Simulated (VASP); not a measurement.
# Native point defects of ZrB2, part 3 of 3

Wanted: a map of the native defects of ZrB2, all in one supercell and at one level. The start is a cell from a database of measured crystal structures.

VASP 6.6.1, plane waves and PAW; the level of theory is named at each step.

So far, formation energy of the neutral defect (eV): step 7 (energies of this defect, 53 atoms, defect vacancy, element Zr) 5.55; step 9 (this defect's formation energies, 53 atoms, defect vacancy, element B) 3.23; step 11 (energies of this defect, 54 atoms, defect substitution, element B) 11.4.

### 12. Relaxing the defect, 54 atoms, defect B on the Zr site (continued)

The steps of the relaxation:

```
step  energy less that of the first step (eV)  largest force (eV/Å)
   1                                   0.0000                0.6686
   2                                  -0.0984                0.2596
   3                                  -0.1182                0.1053
   4                                  -0.1186                0.1070
   5                                  -0.1268                0.0576
   6                                  -0.1284                0.0487
   7                                  -0.1303                0.0279
```

The atoms that moved most (Å):

```
atom      dx      dy      dz  length
Zr49   0.044   0.000   0.000   0.044
Zr43  -0.044   0.000   0.000   0.044
Zr41  -0.022   0.038   0.000   0.044
Zr53   0.022   0.038   0.000   0.044
Zr45  -0.022  -0.038   0.000   0.044
Zr39   0.022  -0.038   0.000   0.044
 B14   0.016  -0.009   0.014   0.024
 B15   0.016  -0.009  -0.014   0.024
```

The run ended after 7 ionic steps, 0.130 eV below its first step, once the forces on the free atoms met EDIFFG = -0.03.

The 12 first neighbours (B) lie 2.55 Å from the site in the perfect crystal and 2.54 Å on average from the atom on it after the relaxation (-0.1 %).

### 13. This defect's formation energies, 54 atoms, defect substitution, element Zr

This step: point defect, PBE; plane waves and PAW (VASP 6.6.1).

Derived from the runs above.

The formation energy is the energy of the relaxed defect cell less that of the perfect cell, with each removed atom booked to its reference and each added atom taken from it.

References, in eV an atom: B -6.698 (crystal R-3m) and Zr -8.517 (crystal P6_3/mmc). They were run at the supercell's cutoff and functional, without U, and count both elements from their own phases.

The formation energy is 8.766 eV, and the largest move of an atom 0.04 Å.

### 14. Relaxing the defect, 55 atoms, defect interstitial Zr

This step: PBE; plane waves and PAW (Zr_sv, B) (VASP 6.6.1).

System of this step: Zr19B36. The cell holds 55 atoms: 19 Zr and 36 B. Cell: a = 9.524 Å, b = 9.524 Å, c = 7.077 Å, α = 90.0°, β = 90.0°, γ = 120.0°. It derives from ZrB2. Nearest the centre at fractional (0.000, 0.000, 0.250): Zr19 at 0.00 Å, Zr1 at 1.77 Å, Zr2 at 1.77 Å, B20 at 1.83 Å, B54 at 1.83 Å, B38 at 1.83 Å, B36 at 1.83 Å, B42 at 1.83 Å.

The input, INCAR:

```
SYSTEM = Zr19B36
PREC = Normal
ENCUT = 320
EDIFF = 1E-05
NELM = 120
ISMEAR = 1
SIGMA = 0.2
LREAL = Auto
ALGO = Fast
GGA = PE
NBANDS = 208
LASPH = .TRUE.
LORBIT = 11
LWAVE = .FALSE.
LCHARG = .TRUE.
KPAR = 4
NCORE = 2
IBRION = 2
NSW = 50
ISIF = 2
EDIFFG = -0.03
POTIM = 0.4
MAXMIX = 40
ISYM = 2
```

The input, POSCAR:

```
Zr19B36
1.0
    9.5242072161      0.0000000000      0.0000000000
   -4.7621036082      8.2482054000      0.0000000000
    0.0000000000      0.0000000000      7.0767205454
Zr B
19 36
Direct
    0.0000000000      0.0000000000      0.0000000000
    0.0000000000      0.0000000000      0.5000000000
    0.0000000000      0.3333333300      0.0000000000
    0.0000000000      0.3333333300      0.5000000000
    0.0000000000      0.6666666700      0.0000000000
    0.0000000000      0.6666666700      0.5000000000
    0.3333333300      0.0000000000      0.0000000000
    0.3333333300      0.0000000000      0.5000000000
    0.3333333300      0.3333333300      0.0000000000
    0.3333333300      0.3333333300      0.5000000000
    0.3333333300      0.6666666700      0.0000000000
    0.3333333300      0.6666666700      0.5000000000
    0.6666666700      0.0000000000      0.0000000000
    0.6666666700      0.0000000000      0.5000000000
    0.6666666700      0.3333333300      0.0000000000
    0.6666666700      0.3333333300      0.5000000000
    0.6666666700      0.6666666700      0.0000000000
    0.6666666700      0.6666666700      0.5000000000
    0.0000000000      0.0000000000      0.2500000000
    0.2222222200      0.1111111100      0.2500000000
    0.2222222200      0.1111111100      0.7500000000
    0.2222222200      0.4444444400      0.2500000000
    0.2222222200      0.4444444400      0.7500000000
    0.2222222200      0.7777777800      0.2500000000
    0.2222222200      0.7777777800      0.7500000000
    0.5555555600      0.1111111100      0.2500000000
    0.5555555600      0.1111111100      0.7500000000
    0.5555555600      0.4444444400      0.2500000000
    0.5555555600      0.4444444400      0.7500000000
    0.5555555600      0.7777777800      0.2500000000
    0.5555555600      0.7777777800      0.7500000000
    0.8888888900      0.1111111100      0.2500000000
    0.8888888900      0.1111111100      0.7500000000
    0.8888888900      0.4444444400      0.2500000000
    0.8888888900      0.4444444400      0.7500000000
    0.8888888900      0.7777777800      0.2500000000
    0.8888888900      0.7777777800      0.7500000000
    0.1111111100      0.2222222200      0.2500000000
    0.1111111100      0.2222222200      0.7500000000
    0.1111111100      0.5555555600      0.2500000000
    0.1111111100      0.5555555600      0.7500000000
    0.1111111100      0.8888888900      0.2500000000
    0.1111111100      0.8888888900      0.7500000000
    0.4444444400      0.2222222200      0.2500000000
    0.4444444400      0.2222222200      0.7500000000
    0.4444444400      0.5555555600      0.2500000000
    0.4444444400      0.5555555600      0.7500000000
    0.4444444400      0.8888888900      0.2500000000
    0.4444444400      0.8888888900      0.7500000000
    0.7777777800      0.2222222200      0.2500000000
    0.7777777800      0.2222222200      0.7500000000
    0.7777777800      0.5555555600      0.2500000000
    0.7777777800      0.5555555600      0.7500000000
    0.7777777800      0.8888888900      0.2500000000
    0.7777777800      0.8888888900      0.7500000000
```

The input, KPOINTS:

```
Automatic mesh
0
Gamma
3 3 3
0 0 0
```

The projector-augmented-wave data sets are Zr_sv and B (PBE family, release 64).

On the command line:

```console
> mpirun -np 8 vasp_std
```

Run time: 85 s. Hardware: 8 MPI ranks of Intel Xeon 6975P-C (Granite Rapids), shared host.

The run ended with an error.

VASP's message: “ERROR FEXCP: supplied Exchange-correletion table is too small, maximal index : 6903”. No number of this run is used.

### 15. All defects in both limits

This step: native point defects, PBE; plane waves and PAW (VASP 6.6.1).

This step runs nothing: it gathers the runs above.

Neutral cells; the limits come from the host's formation enthalpy alone. Formation energies:

```
          defect  charge  formation energy, Zr-rich (eV)  formation energy, B-rich (eV)
      Zr vacancy       0                           5.554                          2.506
       B vacancy       0                           1.709                          3.233
Zr on the B site       0                           9.828                           14.4
B on the Zr site       0                           10.29                          5.719
```

### 16. Outcome

```yaml
host_formation_enthalpy: -1.02 eV/atom
```

Among the defects with a result, in the Zr-rich limit the cheapest defect is the B vacancy, at 1.71 eV. Among the defects with a result, in the B-rich limit the cheapest defect is the Zr vacancy, at 2.51 eV. Not obtained, since the runs crashed, ran out of time or did not converge: interstitial Zr, charge 0. They are missing from the ranking and may lie lower. The supercell of 54 atoms is small. Potential shifts are not applied, only the charges listed were run, and a negative energy means that the Fermi level can't reach that place or the limit lies outside the host's range, or that the host's structure gives way. Each defect was run on one site, no other kinds were tried, and all belong to one structure, the phase of space group P6/mmm. The limits are set by the pure elements; where other compounds of the two lie between, the true range is narrower and the order of defects can differ.

### Mending the failed run

The relaxation in step 14 stopped with an error:

```text
|     ERROR FEXCP: supplied Exchange-correletion table                        |
|      is too small, maximal index : 6903                                     |
```

The new tries, beside the failed run:

| run | outcome | wall time |
| --- | --- | --- |
| first run | stopped with an error | 85 s |
| the same settings | stopped with an error | 4.5 min |
| a shorter trial step for the ions | converged after 18 ionic steps | 19 min |

The first run was on 8 MPI ranks of Intel Xeon 6975P-C (Granite Rapids), shared host. The new runs used another build of VASP 6.6.1, on 8 MPI ranks of AMD EPYC (Zen 3) in a virtual machine, shared host. The input that worked differs from the first in these lines:

```diff
-POTIM = 0.4
+POTIM = 0.1
```

Started by `mpirun -np 8 vasp_std`, it ends with:

```text
RMM:   3    -0.440289327454E+03   -0.36197E-04   -0.11709E-04  2512   0.178E-02    0.188E-02
RMM:   4    -0.440289316293E+03    0.11161E-04   -0.34428E-05  1768   0.867E-03    0.617E-03
RMM:   5    -0.440289307614E+03    0.86797E-05   -0.10689E-05  1519   0.495E-03
  18 F= -.44028931E+03 E0= -.44027493E+03  d E =-.359017E-03
 trial-energy change:   -0.000359  1 .order   -0.000365   -0.000499   -0.000231
 step:   4.5020(harm=  4.5020)  dis= 0.00324  next Energy=  -440.289414 (dE=-0.465E-03)
 reached required accuracy - stopping structural energy minimisation
```

Among its results: energy -440.2749 eV; no gap; pressure 14.37 GPa.

[Lines on the potential files, build, host, timing and source positions are cut from VASP's logs without a mark.]

[Logs are printed without paths, hosts, clocks, repeated set-up lines and the standing remarks that a program may print on its own settings, such as how far it seeks lower states.]

[Hosts, paths, dates, database ids (printed as entryN), source tags and the programs' standing remarks are cut or masked in the printed files.]

[In band tables of VASP the shares of atoms and orbitals are scaled to a sum of 1 inside the atoms' spheres.]

[Runs that stopped without an error message from VASP are left out.]
